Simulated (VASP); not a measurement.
# Si2GeC3 (P4/mmm) in VASP: notebook

The runs below take Si2GeC3 through single point, relaxation of cell and atoms, with PBE.

Program: VASP 6.6.1. These are calculated values, not measurements. Logs are shortened: lines on timing, memory, paths and dates and some standing lists are left out, and cuts for length are marked.

## 1. The cell of the first run

The structure is tetragonal, space group P4/mmm (No. 123). The conventional cell has a = 2.807 Å, b = 2.807 Å, c = 8.856 Å, α = 90.00°, β = 90.00°, γ = 90.00°. Within 2.7 Å of Si (site symmetry 4mm) lie 4 C at 2.07 Å and 1 Ge at 2.47 Å. Within 3.3 Å of Ge (site symmetry 4/mmm) lie 2 Si at 2.47 Å and 4 Ge at 2.81 Å. Within 1.8 Å of C (site symmetry 4mm) lie 1 C at 1.38 Å. C (site symmetry 4/mmm) has 2 C at 1.38 Å within 1.8 Å.

## 2. Single point, PBE

File INCAR:

```
SYSTEM = Si2GeC3
PREC = Accurate
ENCUT = 520
EDIFF = 1E-6
ISMEAR = 0
SIGMA = 0.1
LREAL = .False.
LASPH = .True.
NELM = 60
ALGO = Normal
ISIF = 2
LWAVE = .False.
LCHARG = .False.
GGA = PE
NBANDS = 26
```

File KPOINTS:

```
Automatic mesh
0
Gamma
  6 6 2
  0 0 0
```

File POSCAR:

```
Si2GeC3
1.0
    2.8066959965      0.0000000000      0.0000000000
    0.0000000000      2.8066959965      0.0000000000
    0.0000000000      0.0000000000      8.8561930760
Si Ge C
2 1 3
Direct
    0.0000000000      0.0000000000      0.2785917810
    0.0000000000      0.0000000000      0.7214082190
    0.0000000000      0.0000000000      0.0000000000
    0.5000000000      0.5000000000      0.3444107596
    0.5000000000      0.5000000000      0.5000000000
    0.5000000000      0.5000000000      0.6555892404
```

Potentials or basis: VASP PAW PBE potentials, release 64 (Si, Ge_d, C).

The run is started by

```console
cat potpaw_PBE.64/Si/POTCAR potpaw_PBE.64/Ge_d/POTCAR potpaw_PBE.64/C/POTCAR > POTCAR
mpirun -np 1 vasp_std > vasp.out
```

OUTCAR:

```text
SYSTEM = Si2GeC3
   PREC = Accurate
   ENCUT = 520
   EDIFF = 1E-6
   ISMEAR = 0
   LREAL = .False.
   LASPH = .True.
   NELM = 60
   ISIF = 2
   GGA = PE

 ion  position               nearest neighbor table
   1  0.000  0.000  0.279-   4 2.07   4 2.07   4 2.07   4 2.07   3 2.47
   2  0.000  0.000  0.721-   6 2.07   6 2.07   6 2.07   6 2.07   3 2.47
   3  0.000  0.000  0.000-   1 2.47   2 2.47
   4  0.500  0.500  0.344-   5 1.38   1 2.07   1 2.07   1 2.07   1 2.07
   5  0.500  0.500  0.500-   4 1.38   6 1.38
   6  0.500  0.500  0.656-   5 1.38   2 2.07   2 2.07   2 2.07   2 2.07

  LATTYP: Found a simple tetragonal cell.
 ALAT       =     2.8066959965
 C/A-ratio  =     3.1553802361

  Lattice vectors:

 A1 = (   2.8066959965,   0.0000000000,   0.0000000000)
 A2 = (   0.0000000000,   2.8066959965,   0.0000000000)
 A3 = (   0.0000000000,   0.0000000000,   8.8561930760)

Analysis of symmetry for initial positions (statically):
=====================================================================
 Subroutine PRICEL returns:
 Original cell was already a primitive cell.

 Routine SETGRP: Setting up the symmetry group for a
 simple tetragonal supercell.

 Subroutine GETGRP returns: Found 16 space group operations
 (whereof 16 operations were pure point group operations)
 out of a pool of 16 trial point group operations.

The static configuration has the point symmetry D_4h.

Analysis of symmetry for dynamics (positions and initial velocities):
=====================================================================
 Subroutine PRICEL returns:
 Original cell was already a primitive cell.

 Routine SETGRP: Setting up the symmetry group for a
 simple tetragonal supercell.

 Subroutine GETGRP returns: Found 16 space group operations
 (whereof 16 operations were pure point group operations)
 out of a pool of 16 trial point group operations.

The dynamic configuration has the point symmetry D_4h.

 Subroutine INISYM returns: Found 16 space group operations
 (whereof 16 operations are pure point group operations),
 and found     1 'primitive' translations

----------------------------------------------------------------------------------------

                                     Primitive cell

  volume of cell :      69.7650

  direct lattice vectors                    reciprocal lattice vectors
     2.806695996  0.000000000  0.000000000     0.356290814  0.000000000  0.000000000
     0.000000000  2.806695996  0.000000000     0.000000000  0.356290814  0.000000000
     0.000000000  0.000000000  8.856193076     0.000000000  0.000000000  0.112915334

  length of vectors
     2.806695996  2.806695996  8.856193076     0.356290814  0.356290814  0.112915334

  position of ions in fractional coordinates (direct lattice)
     0.000000000  0.000000000  0.278591781
     0.000000000  0.000000000  0.721408219
     0.000000000  0.000000000  0.000000000
     0.500000000  0.500000000  0.344410760
     0.500000000  0.500000000  0.500000000
     0.500000000  0.500000000  0.655589240

  ion indices of the primitive-cell ions
   primitive index   ion index
                 1           1
                 2           2
                 3           3
                 4           4
                 5           5
                 6           6

----------------------------------------------------------------------------------------

 KPOINTS: Automatic mesh

Automatic generation of k-mesh.
 Grid dimensions read from file:
 generate k-points for:    6    6    2

 Generating k-lattice:

  Cartesian coordinates                     Fractional coordinates (reciprocal lattice)
     0.059381802  0.000000000  0.000000000     0.166666667  0.000000000  0.000000000
     0.000000000  0.059381802  0.000000000     0.000000000  0.166666667  0.000000000
     0.000000000  0.000000000  0.056457667     0.000000000  0.000000000  0.500000000

  Length of vectors
     0.059381802  0.059381802  0.056457667

  Shift w.r.t. Gamma in fractional coordinates (k-lattice)
     0.000000000  0.000000000  0.000000000

 Subroutine IBZKPT returns following result:
 ===========================================

 Found     20 irreducible k-points:

 Following reciprocal coordinates:
            Coordinates               Weight
  0.000000  0.000000  0.000000      1.000000
  0.166667  0.000000  0.000000      4.000000
  0.333333  0.000000  0.000000      4.000000
  0.500000  0.000000  0.000000      2.000000
  0.166667  0.166667  0.000000      4.000000
  0.333333  0.166667  0.000000      8.000000
[... 12 lines left out ...]
  0.500000  0.333333  0.500000      4.000000
  0.500000  0.500000  0.500000      1.000000
   k-points           NKPTS =     20   k-points in BZ     NKDIM =     20   number of bands    NBANDS=     26
   number of dos      NEDOS =    301   number of ions     NIONS =      6
   total plane-waves  NPLWV =  40320
   dimension x,y,z NGX =    24 NGY =   24 NGZ =   70
   dimension x,y,z NGXF=    48 NGYF=   48 NGZF=  140
   ions per type =               2   1   3
   NGX,Y,Z   is equivalent  to a cutoff of  14.22, 14.22, 13.14 a.u.
   NGXF,Y,Z  is equivalent  to a cutoff of  28.43, 28.43, 26.28 a.u.
 SYSTEM =  Si2GeC3
   PREC   = accura    normal or accurate (medium, high low for compatibility)
   ISTART =      0    job   : 0-new  1-cont  2-samecut
   ICHARG =      2    charge: 1-file 2-atom 10-const
   ISPIN  =      1    spin polarized calculation?
   LNONCOLLINEAR =      F non collinear calculations
   LSORBIT =      F    spin-orbit coupling
   LASPH  =      T    aspherical Exc in radial PAW
   ENCUT  =  520.0 eV  38.22 Ry    6.18 a.u.   5.22  5.22 16.47*2*pi/ulx,y,z
   NELM   =     60;   NELMIN=  2; NELMDL= -5     # of ELM steps
   EDIFF  = 0.1E-05   stopping-criterion for ELM
   LREAL  =      F    real-space projection
   EDIFFG = 0.1E-04   stopping-criterion for IOM
   NSW    =      0    number of steps for IOM
   IBRION =     -1    ionic relax: 0-MD 1-quasi-New 2-CG
   NFREE  =      0    steps in history (QN), initial steepest desc. (CG)
   ISIF   =      2    stress and relaxation
   ISYM   =      2    0-nonsym 1-usesym 2-fastsym
   POTIM  = 0.5000    time-step for ionic-motion
   TEBEG  =    0.0;   TEEND  =   0.0 temperature during run
   PSTRESS=    0.0 pullay stress
   NELECT =      34.0000    total number of electrons
   NUPDOWN=      -1.0000    fix difference up-down
   EMIN   =  10.00;   EMAX   =-10.00  energy-range for DOS
   EFERMI =   0.00;   METHOD = LEGACY
   ISMEAR =     0;   SIGMA  =   0.10  broadening in eV -4-tet -1-fermi 0-gaus
   EFERMI_NEDOS =   21; number of points for ismear=-14 and -15
   IALGO  =     38    algorithm
   IMIX   =      4    mixing-type and parameters
     AMIX     =   0.40;   BMIX     =  1.00
     AMIX_MAG =   1.60;   BMIX_MAG =  1.00
  volume/ion in A,a.u.               =      11.63        78.47
  Fermi-wavevector in a.u.,A,eV,Ry     =   1.288314  2.434561 22.582324  1.659754
  Thomas-Fermi vector in A             =   2.420276
   LORBIT       =      0    0 simple, 1 ext, 2 COOP (PROOUT), +10 PAW based schemes
   GGA     = PE    functional components
   LHFCALC =     F    Hartree Fock is set to
   AEXX    =    0.0000 exact exchange contribution
   IVDW    =     0    specifies the selected vdW correction
   LEPSILON=     F    determine dielectric tensor
   LRPA    =     F    only Hartree local field effects (RPA)
 non-spin polarized calculation
 Gauss-broadening in eV      SIGMA  =   0.10
  energy-cutoff  :      520.00
  volume of cell :       69.77
 maximum number of plane-waves:      1912
 NGX is ok and might be reduce to    24
   NGX = 11   NGY = 11   NGZ = 33

 number of electron      33.9999993 magnetization

 Free energy of the ion-electron system (eV)
  ---------------------------------------------------
  ext. energy  EPLUGINS =         0.00000000
  ---------------------------------------------------
  free energy    TOTEN  =       -38.16393537 eV

  energy without entropy =      -38.15438846  energy(sigma->0) =      -38.15916191

 E-fermi :   8.1712     XC(G=0): -11.3026

 val. band max:        8.1527405875   @ k =   0.3333   0.3333   0.5000
 cond. band min:       8.2597591386   @ k =   0.3333   0.3333   0.0000
 fundamental gap:      0.1070185510
 Fermi energy:         8.1712467909

 k-point     1 :       0.0000    0.0000    0.0000
  band No.  band energies     occupation
      1     -16.4518      2.00000
      2     -16.3570      2.00000
      3     -16.2754      2.00000
      4     -16.2640      2.00000
      5     -16.2640      2.00000
      6     -10.0214      2.00000
[... 18 lines left out ...]
     25      15.0663      0.00000
     26      15.1804      0.00000

 k-point     2 :       0.1667    0.0000    0.0000
  band No.  band energies     occupation
      1     -16.4273      2.00000
      2     -16.3425      2.00000
      3     -16.2869      2.00000
      4     -16.2787      2.00000
      5     -16.2628      2.00000
      6      -9.6701      2.00000
[... 18 lines left out ...]
     25      15.3156      0.00000
     26      16.2121      0.00000

 k-point     3 :       0.3333    0.0000    0.0000
  band No.  band energies     occupation
      1     -16.3978      2.00000
      2     -16.3097      2.00000
      3     -16.3079      2.00000
      4     -16.2942      2.00000
      5     -16.2604      2.00000
      6      -8.7647      2.00000
[... 456 lines left out ...]
 k-point    19 :       0.5000    0.3333    0.5000
  band No.  band energies     occupation
      1     -16.3686      2.00000
      2     -16.3163      2.00000
      3     -16.3006      2.00000
      4     -16.2883      2.00000
      5     -16.2434      2.00000
      6      -7.1426      2.00000
[... 18 lines left out ...]
     25      14.1453      0.00000
     26      14.7566      0.00000

 k-point    20 :       0.5000    0.5000    0.5000
  band No.  band energies     occupation
      1     -16.3843      2.00000
      2     -16.3143      2.00000
      3     -16.3143      2.00000
      4     -16.2727      2.00000
      5     -16.2185      2.00000
      6      -6.6974      2.00000
[... 18 lines left out ...]
     25      13.6871      0.00000
     26      13.7629      0.00000

------------------------ aborting loop because EDIFF is reached ----------------------------------------

  FORCE on cell =-STRESS in cart. coord.  units (eV):
  Direction    XX          YY          ZZ          XY          YZ          ZX
  --------------------------------------------------------------------------------------
  -------------------------------------------------------------------------------------
  Total       -0.0773969     -0.0773969     -0.0157396      0.0000000      0.0000000      0.0000000
  in kB       -1.7774447     -1.7774447     -0.3614653      0.0000000      0.0000000      0.0000000
  external PRESSURE =      -1.3054515 kB  Pullay stress =       0.0000000 kB

 VOLUME and BASIS-vectors are now :
 -----------------------------------------------------------------------------
  energy-cutoff  :      520.00
  volume of cell :       69.77
      direct lattice vectors                 reciprocal lattice vectors
     2.806695996  0.000000000  0.000000000     0.356290814  0.000000000  0.000000000
     0.000000000  2.806695996  0.000000000     0.000000000  0.356290814  0.000000000
     0.000000000  0.000000000  8.856193076     0.000000000  0.000000000  0.112915334

 POSITION                                       TOTAL-FORCE (eV/Angst)
 -----------------------------------------------------------------------------------
      0.00000      0.00000      2.46726        -0.000000     -0.000000     -0.027334
      0.00000      0.00000      6.38893         0.000000     -0.000000      0.027334
      0.00000      0.00000      0.00000         0.000000      0.000000      0.000000
      1.40335      1.40335      3.05017         0.000000      0.000000     -0.020429
      1.40335      1.40335      4.42810         0.000000      0.000000      0.000000
      1.40335      1.40335      5.80602         0.000000     -0.000000      0.020429
 -----------------------------------------------------------------------------------
    total drift:                                0.000000     -0.000000      0.000000

  FREE ENERGIE OF THE ION-ELECTRON SYSTEM (eV)
  ---------------------------------------------------
  free  energy   TOTEN  =       -38.1639353722 eV

  energy  without entropy=      -38.1543884553  energy(sigma->0) =      -38.15916191
```

It took 36 s on 1 thread of Intel Xeon 6975P-C, shared host; peak memory 0.2 GiB.

What came out:

- Free energy: -38.1639 eV
- Pressure: -0.1 GPa
- Largest force: 0.027 eV/Å
- Band gap on the k mesh: zero (band 17 reaches 9.98 eV, above the bottom of band 18 at 5.72 eV)

Forces in eV/Å, atoms in the order of the input:
```
Si   0.000  0.000 -0.027
Si   0.000  0.000  0.027
Ge   0.000  0.000  0.000
C    0.000  0.000 -0.020
C    0.000  0.000  0.000
C    0.000  0.000  0.020
```

Levels at points of the mesh, in eV from the Fermi level:
```tsv
k point	band 14	band 15	band 16	band 17	band 18	band 19	band 20	band 21
(0.00, 0.00, 0.00)	-2.06	-2.06	0.42	1.33	2.77	3.19	3.19	4.96
(0.50, 0.00, 0.00)	-3.63	-2.97	-2.93	-0.60	3.24	3.70	4.65	5.57
(0.50, 0.50, 0.00)	-4.92	-4.60	-3.04	-2.45	-2.45	-0.23	-0.23	0.28
(0.00, 0.00, 0.50)	-2.07	-2.07	1.08	1.30	2.81	3.29	3.29	5.02
(0.50, 0.00, 0.50)	-3.76	-2.93	-0.60	-0.20	1.00	2.60	4.65	5.87
(0.50, 0.50, 0.50)	-4.94	-4.92	-2.25	-1.70	-1.70	-1.40	-1.40	-0.78
```

Caveat: the k points lie up to 0.37 Å⁻¹ apart.

## 3. Relaxation of cell and atoms, PBE

This run uses another cell than the first one, of 13.80 Å³/atom, 1.187 times its volume.

File INCAR:

```
SYSTEM = Si2GeC3
  ALGO = Normal
  EDIFF = 1E-7
  EDIFFG = -0.04
  ENCUT = 600
  GGA = PE
  IBRION = 2
  ISIF = 3
  ISMEAR = 0
  LASPH = .TRUE.
  LCHARG = .FALSE.
  LREAL = .FALSE.
  LWAVE = .FALSE.
  NELM = 60
  NSW = 90
  PREC = Accurate
  SIGMA = 0.1
```

File KPOINTS:

```
k-points
0
G
  6 6 2
  0 0 0
```

File POSCAR:

```
Si2GeC3
1.0
    3.0253672700      0.0000000000      0.0000000000
    0.0000000000      3.0253672700      0.0000000000
    0.0000000000      0.0000000000      9.0449654300
Si Ge C
2 1 3
Direct
    0.0000000000      0.0000000000      0.3342649900
    0.0000000000      0.0000000000      0.6657350100
    0.0000000000      0.0000000000      0.0000000000
    0.5000000000      0.5000000000      0.1837450000
    0.5000000000      0.5000000000      0.5000000000
    0.5000000000      0.5000000000      0.8162550000
```

Potentials or basis: VASP PAW PBE potentials, release 64 (Si, Ge_d, C).

The run is started by

```console
cat potpaw_PBE.64/Si/POTCAR potpaw_PBE.64/Ge_d/POTCAR potpaw_PBE.64/C/POTCAR > POTCAR
mpirun -np 1 vasp_std > vasp.out
```

Run time: 14 min. Hardware: 1 thread of Intel Xeon 6975P-C, shared host; peak memory 0.23 GiB.

The run converged. Its results:

```
Free energy                            : -38.1814 eV
Relaxed volume                         : 11.58 Å³/atom
Relaxed cell                           : a = 2.802 Å, b = 2.802 Å, c = 8.846 Å, α = 90.00°, β = 90.00°, γ = 90.00°
Space group after relaxing (to 0.05 Å) : P4/mmm (No. 123)
Energy gained by relaxing              : 1497.0 meV/atom
Ionic steps                            : 36
Pressure after relaxing                : 0.0 GPa
Largest force after relaxing           : 0.016 eV/Å
```

Forces on the atoms (eV/Å):
```
Si   0.000  0.000  0.016
Si   0.000  0.000 -0.016
Ge   0.000  0.000  0.000
C    0.000  0.000 -0.006
C    0.000  0.000  0.000
C    0.000  0.000  0.006
```

The path:
| step | energy change (eV) | largest force (eV/Å) | pressure (GPa) | volume (Å³) |
| --- | --- | --- | --- | --- |
| 1 | 0.0000 | 0.9185 | -21.35 | 82.79 |
| 2 | -2.2239 | 1.1983 | -6.67 | 62.65 |
| 3 | -2.3160 | 1.1972 | 0.31 | 59.38 |
| 4 | -2.3163 | 1.1988 | 1.44 | 58.96 |
| 5 | -2.4705 | 1.2742 | 2.29 | 58.76 |
| 6 | -2.9787 | 1.3475 | 7.25 | 58.17 |
| 7 | -3.8952 | 1.8413 | 22.74 | 56.99 |
| 8 | -3.4260 | 17.2889 | 89.90 | 54.64 |
| 9 | -4.1226 | 2.2727 | 25.34 | 56.81 |
| 10 | -6.1102 | 2.9484 | 41.07 | 55.72 |
| 11 | -6.3664 | 3.2658 | 56.71 | 55.18 |
| 12 | -6.4685 | 3.0875 | 48.15 | 55.43 |
| 13 | -6.4922 | 3.1835 | 50.31 | 55.36 |
| 14 | -6.5058 | 3.1870 | 50.56 | 55.38 |
| 15 | -6.5359 | 3.1843 | 51.35 | 55.44 |
| 16 | -6.5425 | 3.1919 | 53.29 | 55.56 |
| 17 | -6.5489 | 3.1881 | 52.42 | 55.51 |
| 18 | -6.5795 | 3.1744 | 51.91 | 55.59 |
| 19 | -6.6697 | 3.1333 | 50.43 | 55.84 |
| 20 | -6.8432 | 3.0505 | 47.52 | 56.34 |
| 21 | -7.1639 | 2.8824 | 41.86 | 57.35 |
| 22 | -7.7035 | 2.5440 | 31.65 | 59.40 |
| 23 | -8.4242 | 1.9224 | 15.33 | 63.65 |
| 24 | -8.8269 | 0.9489 | -4.48 | 72.73 |
| 25 | -8.8364 | 1.0659 | -2.46 | 71.48 |
| 26 | -8.8361 | 1.0996 | -1.88 | 71.14 |
| 27 | -8.8533 | 1.0229 | -1.74 | 71.07 |
| 28 | -8.8967 | 0.8041 | -1.31 | 70.87 |
| 29 | -8.9541 | 0.4831 | -0.38 | 70.47 |
| 30 | -8.9404 | 0.8863 | 1.15 | 69.65 |
| 31 | -8.9714 | 0.4267 | 0.23 | 70.14 |
| 32 | -8.9715 | 0.4525 | 0.29 | 70.11 |
| 33 | -8.9769 | 0.0743 | -0.78 | 70.17 |
| 34 | -8.9770 | 0.0686 | -0.94 | 70.18 |
| 35 | -8.9805 | 0.0363 | -0.55 | 69.89 |
| 36 | -8.9822 | 0.0162 | 0.05 | 69.46 |

Final structure:
```cif
data_structure
_symmetry_space_group_name_H-M 'P 1'
_symmetry_Int_Tables_number 1
_cell_length_a 2.8021
_cell_length_b 2.8021
_cell_length_c 8.8462
_cell_angle_alpha 90.000
_cell_angle_beta 90.000
_cell_angle_gamma 90.000
_cell_volume 69.46
loop_
_atom_site_label
_atom_site_type_symbol
_atom_site_fract_x
_atom_site_fract_y
_atom_site_fract_z
_atom_site_occupancy
Si1 Si 0.00000 0.00000 0.27796 1
Si2 Si 0.00000 0.00000 0.72204 1
Ge1 Ge 0.00000 0.00000 0.00000 1
C1 C 0.50000 0.50000 0.34412 1
C2 C 0.50000 0.50000 0.50000 1
C3 C 0.50000 0.50000 0.65588 1
```

Levels at points of the mesh, in eV from the Fermi level:
```
           k point  band 13  band 14  band 15  band 16  band 17  band 18  band 19  band 20  band 21
(0.00, 0.00, 0.00)    -3.84    -2.06    -2.06     0.42     1.38     2.80     3.19     3.19     4.96
(0.50, 0.00, 0.00)    -4.03    -3.66    -2.97    -2.91    -0.59     3.22     3.70     4.65     5.94
(0.50, 0.50, 0.00)    -6.17    -4.93    -4.60    -3.02    -2.48    -2.48    -0.24    -0.24     0.27
(0.00, 0.00, 0.50)    -4.00    -2.07    -2.07     1.09     1.35     2.85     3.30     3.30     5.02
(0.50, 0.00, 0.50)    -5.36    -3.79    -2.91    -0.59    -0.23     1.02     2.57     4.65     5.92
(0.50, 0.50, 0.50)    -6.10    -4.95    -4.91    -2.23    -1.73    -1.73    -1.42    -1.42    -0.79
```

Caveat: the volume moved by over 15 % at a fixed basis, so the end points are rough; the bands computed are all filled at some k points, so no gap is given.

(Continued in part 2 of 2.)

The «fundamental gap» in VASP's log is the distance between the sampled levels on either side of the Fermi energy, which even a metal has on a finite mesh.
